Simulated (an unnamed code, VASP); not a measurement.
# Mn3PdN: VASP beside the unnamed code, part 2 of 2

Wanted: the spread between two codes on one cell, functional and k mesh.  Valence electrons are named where the data sets of a main pair hold unlike numbers.

VASP 6.6.1 and the unnamed code.

So far: The structure; VASP: single point, PBEsol, DFT+U.

## Step 3: unnamed code: single point, PBEsol, DFT+U

Level of this step: the unnamed code beside VASP: Kohn-Sham DFT, plane waves, PBEsol, DFT+U (unnamed code).

The unnamed code runs on its default PAW (the set named soft_2) files.

The same cell, functional, mesh and smearing now go to the unnamed code, which takes its cutoff from its data sets.

The input, input.yaml:

```yaml
crystal:
  lattice:
    - [4.0990125633, 0.0, 0.0]
    - [0.0, 4.0990125633, 0.0]
    - [0.0, 0.0, 4.0990125633]
  atoms:
    - { symbol: Pd, position: [0.0, 0.0, 0.0] }
    - { symbol: Mn, position: [0.5, 0.5, 0.0], spin: 4.0 }
    - { symbol: Mn, position: [0.5, 0.0, 0.5], spin: 4.0 }
    - { symbol: Mn, position: [0.0, 0.5, 0.5], spin: -4.0 }
    - { symbol: "N", position: [0.5, 0.5, 0.5] }
hamiltonian:
  xc: pbesol
  pseudopotentials: { kind: paw }
  hubbard: { sites: [{ species: Mn, l: d, u_eff: 5.0 }] }
magnetization:
  spin_polarized: true
kpoints:
  mp_grid: { grid: [4, 4, 4] }
scf:
  occupations: { method: gaussian, width: 0.05 }
  n_extra_bands: 13
output:
  forces: true
  stress: true
  eigenvalues: true
```

Started as:

```sh
> dft run input.yaml --threads 2 --pin off --max-ram 4608MiB --backend cpu --events-out ev --progress --plain --runs-dir out
```

Numbers of over 12 decimals in the logs are rounded to 6 here.

Log:

```text
Warning: the band count 47 (scf.n_extra_bands) hosts the net moment |M| = 4.0000 μB (N_el = 68) but caps the reachable moment at 2·n_bands − N_el = 26.0000 μB, below the 48 bands that the automatic rule leaves for it — a moment growing past the seed, or the majority channel's smearing tail, pins there with fewer empty majority states than that count leaves; raise or omit scf.n_extra_bands unless the cap is intended
Pd: projections on atomic orbitals take those of the free atom [Ar 3d10] 4s2 4p6 4d10, of charge +0.00 (hamiltonian.pseudopotentials.projection_atoms); the dataset's partial waves leave at most 1.0e-5 of an orbital's norm unspanned inside its sphere
Mn: projections on atomic orbitals take those of the free atom [Ne] 3s2 3p6 3d5 4s2, of charge +0.00 (hamiltonian.pseudopotentials.projection_atoms); the dataset's partial waves leave at most 9.0e-7 of an orbital's norm unspanned inside its sphere
N: projections on atomic orbitals take those of the free atom [He] 2s2 2p3, of charge +0.00 (hamiltonian.pseudopotentials.projection_atoms); the dataset's partial waves leave at most 9.3e-9 of an orbital's norm unspanned inside its sphere
scf.n_extra_bands = 13 over 34 filled bands (N_el = 68.0): the run solves 47 bands
Engine: dft, x86_64-unknown-linux-gnu
Pseudopotentials: kind: paw
Pseudopotential: Pd, paw, valence charge 18, recommended cutoff 420 eV (normal), Pd.paw
Pseudopotential: Mn, paw, valence charge 15, recommended cutoff 420 eV (normal), Mn.paw
Pseudopotential: N, paw, valence charge 5, recommended cutoff 420 eV (normal), N.paw
Functional definition: PBEsol
  exchange = pbesol_x
  correlation = pbesol_c
Crystal: 5 atoms, lattice volume = 68.871 Å³
Basis set: ecut = 420 eV, 1357 PW (Γ), exchange–correlation on 60×60×60 points (8 copies of the dense FFT grid, shifted against one another)
Bands: 47, of which v1, the nominal top of the filled ones, is band 34 counted from 1 (33 counted from 0)
Symmetry: 16 space group operations
Space group: P4/mmm (ITA 123), of the structure as read, at distance tolerance 4.1e-5 Å
Magnetic group: BNS 123.339 (UNI 999), of the structure as read, at distance tolerance 4.1e-5 Å
k-points: 18 of 64
Non-local potential: Pd, projectors of the file, l = 0: 2, l = 1: 2, l = 2: 2, l = 3: 1
Non-local potential: Mn, projectors of the file, l = 0: 3, l = 1: 2, l = 2: 3, l = 3: 1
Non-local potential: N, projectors of the file, l = 0: 2, l = 1: 2, l = 2: 1
PAW form: soft (Blöchl's): semilocal exchange-correlation on the pseudo side does not see the compensation charge
PAW frozen core: Pd, regenerated for the run's functional, and the local potential with it (the file was generated under x = pbe(κ = 0.804, μ = 0.219515), c = pbe(β = 0.066725))
PAW frozen core: Mn, regenerated for the run's functional, and the local potential with it (the file was generated under x = pbe(κ = 0.804, μ = 0.219515), c = pbe(β = 0.066725))
PAW frozen core: N, regenerated for the run's functional, and the local potential with it (the file was generated under x = pbe(κ = 0.804, μ = 0.219515), c = pbe(β = 0.066725))
PAW one-centre angular grid: Pd, 590 points (default); XC on 64 Gauss nodes
PAW one-centre angular grid: Mn, 590 points (default); XC on 64 Gauss nodes
PAW one-centre angular grid: N, 110 points (default); XC on 64 Gauss nodes
Initial density: superposition of atomic densities (chi_scale 0.1, normalization cell, long waves kept (reshape's long-wave potential 0.01 eV rms))
Starting moments: Σ|m| = 12 μB on 3 of 5 sites
Initial wavefunctions: pseudopotential atomic-orbital guess
Functional: x = pbesol(κ = 0.804, μ = 0.123457), c = pbesol(β = 0.046)
SCF iter   1: F=—  HF=-18895.201774 eV  |F-HF|=—  |Δ(HF+E_count)|=         —  Δρ=2.04e-1 (↑1.87e-1 ↓2.04e-1)  dr2=1.85e2  dr2_m=4.14e-1  M=3.404 μB ∫|m|=10.715 μB  β_m=0.30  ethr=3.10e-3  ⟨swp⟩=5.6  Hψ=5460  notcnv=0  defer=5
preconditioner: auto → Kerker (q_TF=auto, 2.723 Å⁻¹)  [metal: Δε(μ)=0.015 eV  Ē_g=8.591 eV  σ=0.050 eV  W_gap=0.17  n_scr=26 (ndim 8)  ℏωp=26.8 eV  f_vac=0.000  D(μ)=6.82/eV (n_scr^D=80)]
spin=Collinear: Kerker preconditioning applied to the charge; magnetization (m = ρ↑ − ρ↓) channel mixes plain (no charge-response kernel on spin).
SCF iter   2: F=—  HF=-18885.671152 eV  |F-HF|=—  |Δ(HF+E_count)|=    9.53e0  Δρ=6.65e-2 (↑5.43e-2 ↓6.65e-2)  dr2=5.04e0  dr2_m=8.56e-1  M=4.406 μB ∫|m|=13.109 μB  β_m=1.00  ethr=3.10e-3  ⟨swp⟩=3.9  Hψ=4164  notcnv=0  defer=173
preconditioner: auto → Resta (q_TF=auto, 2.723 Å⁻¹)  ε∞=9.7  [insulator: Δε(μ)=0.069 eV  Ē_g=9.095 eV  σ=0.050 eV  W_gap=0.51  n_scr=26 (ndim 8)  ℏωp=26.8 eV  f_vac=0.000  D(μ)=1.62/eV (n_scr^D=6)  ε∞_Penn≈9.7]
spin=Collinear: Resta preconditioning applied to the charge; magnetization (m = ρ↑ − ρ↓) channel mixes plain (no charge-response kernel on spin).
SCF iter   3: F=—  HF=-18885.595664 eV  |F-HF|=—  |Δ(HF+E_count)|=   7.55e-2  Δρ=2.72e-2 (↑2.39e-2 ↓2.72e-2)  dr2=1.25e0  dr2_m=3.82e-2  M=4.482 μB ∫|m|=13.471 μB  β_m=1.00  ethr=3.10e-3  ⟨swp⟩=3.2  Hψ=3283  notcnv=0  defer=183
SCF iter   4: F=—  HF=-18885.850247 eV  |F-HF|=—  |Δ(HF+E_count)|=   2.55e-1  Δρ=8.89e-3 (↑8.89e-3 ↓7.66e-3)  dr2=5.70e-2  dr2_m=2.03e-2  M=4.521 μB ∫|m|=13.551 μB  β_m=0.30  ethr=1.84e-3  ⟨swp⟩=2.5  Hψ=3233  notcnv=0  defer=179
Mixer restart at iter 4: flushing history
spin-set hold released at iteration 4 (site moments contracting): the magnetisation degrees of freedom join the quasi-Newton model from the next iteration; the mixer history was flushed
SCF iter   5: F=—  HF=-18886.110447 eV  |F-HF|=—  |Δ(HF+E_count)|=   2.60e-1  Δρ=6.49e-3 (↑6.49e-3 ↓5.94e-3)  dr2=2.46e-2  dr2_m=1.35e-2  M=4.551 μB ∫|m|=13.589 μB  β_m=0.65  ethr=8.39e-5  ⟨swp⟩=2.4  Hψ=2119  notcnv=0  defer=179
SCF iter   6: F=—  HF=-18886.398889 eV  |F-HF|=—  |Δ(HF+E_count)|=   2.88e-1  Δρ=5.33e-3 (↑5.33e-3 ↓4.63e-3)  dr2=5.13e-2  dr2_m=3.52e-3  M=4.634 μB ∫|m|=13.673 μB  β_m=0.56  ethr=3.61e-5  ⟨swp⟩=2.8  Hψ=3102  notcnv=0  defer=179
SCF iter   7: F=—  HF=-18886.390310 eV  |F-HF|=—  |Δ(HF+E_count)|=   8.58e-3  Δρ=1.08e-3 (↑1.08e-3 ↓9.14e-4)  dr2=8.85e-4  dr2_m=3.86e-4  M=4.643 μB ∫|m|=13.681 μB  β_m=0.74  ethr=3.61e-5  ⟨swp⟩=2.3  Hψ=3181  notcnv=0  defer=187
SCF iter   8: F=—  HF=-18886.390903 eV  |F-HF|=—  |Δ(HF+E_count)|=   5.93e-4  Δρ=3.46e-4 (↑2.84e-4 ↓3.46e-4)  dr2=3.04e-4  dr2_m=8.42e-6  M=4.647 μB ∫|m|=13.683 μB  β_m=0.71  ethr=1.30e-6  ⟨swp⟩=2.0  Hψ=2154  notcnv=0  defer=187
SCF iter   9: F=—  HF=-18886.390869 eV  |F-HF|=—  |Δ(HF+E_count)|=   3.46e-5  Δρ=1.32e-4 (↑1.18e-4 ↓1.32e-4)  dr2=3.81e-5  dr2_m=1.63e-6  M=4.648 μB ∫|m|=13.683 μB  β_m=0.77  ethr=4.47e-7  ⟨swp⟩=2.0  Hψ=2150  notcnv=0  defer=187
SCF iter  10: F=—  HF=-18886.390866 eV  |F-HF|=—  |Δ(HF+E_count)|=   2.41e-6  Δρ=5.64e-5 (↑5.64e-5 ↓3.54e-5)  dr2=2.09e-6  dr2_m=1.01e-6  M=4.649 μB ∫|m|=13.683 μB  β_m=0.89  ethr=5.61e-8  ⟨swp⟩=2.1  Hψ=2102  notcnv=0  defer=187
SCF iter  11: F=—  HF=-18886.390866 eV  |F-HF|=—  |Δ(HF+E_count)|=   5.50e-8  Δρ=2.57e-5 (↑2.57e-5 ↓1.14e-5)  dr2=7.03e-7  dr2_m=4.56e-8  M=4.649 μB ∫|m|=13.683 μB  β_m=0.76  ethr=3.07e-9  ⟨swp⟩=2.0  Hψ=2380  notcnv=0  defer=187
SCF iter  12: F=-18886.390866 eV  HF=-18886.390866 eV  |F-HF|=2.73e-8  |Δ(HF+E_count)|=   1.80e-7  Δρ=7.07e-6 (↑3.58e-6 ↓7.07e-6)  dr2=3.86e-8  dr2_m=1.13e-8  M=4.649 μB ∫|m|=13.683 μB  ethr=1.47e-10  ⟨swp⟩=8.8  Hψ=7785  notcnv=0
SCF 1 converged in 12 iterations: F = -18886.390866 eV  dr2 = 3.86e-8
  greatest PAW one-centre occupation: 1.003 electrons in one spin orbital (limit 2), on the Mn atom at site 1 (counted from 0), in its partial waves of l = 1
SCF converged after 12 iterations
Magnetization: 4.6487 μB (36.3244 up, 31.6756 down)
Absolute magnetization: 13.6868 μB (∫|ρ↑−ρ↓|, with the PAW one-centre terms)
Spin contamination: 4.6886 ħ² per cell (⟨S²⟩ above its minimum at these occupations)
Per-site moments (μB) at R_I (Å): [(0.103349, 1.195606), (3.828902, 0.845421), (3.828902, 0.845421), (-3.749434, 0.845421), (-0.033009, 0.845421)]
Free energy (F): -18886.390866 eV
Harris-Foulkes:  -18886.390866 eV  (|F-HF|=2.73e-8)
Internal energy: -18886.389013 eV  (E = F + TS)
E sigma→0 (E₀):  -18886.389940 eV
Entropy (-TS):   -0.001853 eV (-0.371 meV/atom)
Fermi energy:    15.533710 eV
--- Per-component energies (eV) ---
  E_band       = -970.515635
  E_kinetic    = 1541.967212
  E_local      = -8053.278220  (includes V_loc(G=0)·N_el)
  E_nonlocal   = 1019.004742
  E_hartree    = 3263.885601
  E_xc         = -559.591630
  E_vxc        = -714.116870  (∫ρ·V_xc dr)
  E_hubbard    = 3.784053  (on-site DFT+U / exact-exchange correction)
  E_vhub       = -32.648518  (the Hubbard potential's part of the band-sum identity)
  E_paw        = -7631.511042  (= ΣΔE_a)
  E_vpaw       = -1259.211565  (= ΣTr[D̂ρ^β])
  E_aug_tail   = 0.000234  (compensation charges beyond the density's cutoff)
  E_ewald      = -8471.489537
  E_core_change = 0.839574  (= ΣΔE_core)
  E_smearing   = -0.001853  (= −TS)
  E_closure    = -0.000000  (closes the sum)
  Σ components = -18886.390866   (vs F -18886.390866, Δ=0.00e0)
--- Forces (eV/Å), atoms counted from 1 ---
  atom   1  Pd     0.00000000    -0.00000000     0.00000000
  atom   2  Mn     0.00000000     0.00000000     0.00000000
  atom   3  Mn    -0.00000000     0.00000000     0.00000000
  atom   4  Mn    -0.00000000     0.00000000     0.00000000
  atom   5  N      0.00000000     0.00000000     0.00000000
  max |Σ_I F_I| component: 1.46e-29 eV/Å
--- Stress (GPa, compression-positive) ---
        0.988653       0.000000       0.000000
       -0.000000       5.776036       0.000000
        0.000000       0.000000       5.776036
  P = ⅓ Tr σ = 4.1802 GPa (41.802 kbar)
--- Band table (eV; the first three rows and the last of 36) ---
  k-point 0 ↑: bands = [... 30 lower, 12.3800, 12.3818, 12.5230, 13.2280, 13.2570, 13.2570, 17.7547, 18.2928, ... 9 higher]
  k-point 1 ↑: bands = [... 30 lower, 12.4992, 12.6139, 12.6390, 12.9428, 13.2466, 14.0655, 16.7655, 17.3714, ... 9 higher]
  k-point 2 ↑: bands = [... 30 lower, 12.5502, 12.9164, 12.9533, 13.0109, 13.2364, 13.5900, 16.6789, 16.7314, ... 9 higher]
  k-point 17 ↓: bands = [... 30 lower, 14.1317, 14.3850, 14.3942, 15.3471, 17.5733, 17.5733, 18.4910, 18.4910, ... 9 higher]
Occupation matrices written to <dir>
```

The job ended after 4.2 s (2 threads of Intel Xeon 6975P-C (Granite Rapids), shared host; peak memory 0.57 GiB).

In the SCF lines HF is the Harris–Foulkes energy and dr2 the Hartree energy of the density residual, in eV; the loop may stop once dr2 is under the threshold and the program's other checks hold. Hψ counts applications of the Hamiltonian.

The run ends at a pressure of 4.18 GPa.

## Step 4: Comparison

Known differences besides the potentials themselves: U acts on the PAW sphere in VASP and on atomic orbitals in the unnamed code, so only states and trends compare; the data sets hold 68 valence electrons in the unnamed code (on its default PAW (the set named soft_2) files) and 36 in VASP; the cutoff is 420 eV in the unnamed code and 480 eV in VASP; the unnamed code makes its cores anew for this functional, VASP keeps those of its PBE data sets; site moments are counted in spheres of each program's own size. Total energies have different zeros and are not compared.

The two programs side by side:

```csv
quantity,unnamed code,VASP,difference
pressure (GPa),4.18,2.50,+1.68
pressure without the unnamed code's Pulay correction (GPa),4.00,2.50,+1.50
total moment (μB),4.65,4.66,-0.01
moment on Mn2 (μB),3.83,4.38,-0.55
moment on Mn3 (μB),3.83,4.38,-0.55
moment on Mn4 (μB),-3.75,-4.30,+0.55
moment on Pd1 (μB),0.10,0.09,+0.01
```

The unnamed code's pressure holds a Pulay correction of 0.18 GPa; VASP's holds none.

## Step 5: Results

- difference in total moment (single point, PBEsol, DFT+U): -0.0070 μB
- difference in pressure (single point, PBEsol, DFT+U): 1.7 GPa

**Reading.** The difference in pressure is 1.7 GPa (single point, PBEsol, DFT+U). The data sets hold unlike numbers of valence electrons (68 in the unnamed code and 36 in VASP), so part of the differences may come from the potentials. How closely two codes agree says nothing of how well the functional describes the real material.

[Lines on the potential files, build, host, timing and source positions are cut from VASP's logs without a mark.]

[Logs are printed without paths, hosts, clocks, repeated set-up lines and the standing remarks that a program may print on its own settings, such as how far it seeks lower states.]

[Hosts, paths, dates, database ids (printed as entryN), source tags and the programs' standing remarks are cut or masked in the printed files.]

[VASP runs that did not converge can be left out without a line of their own.]
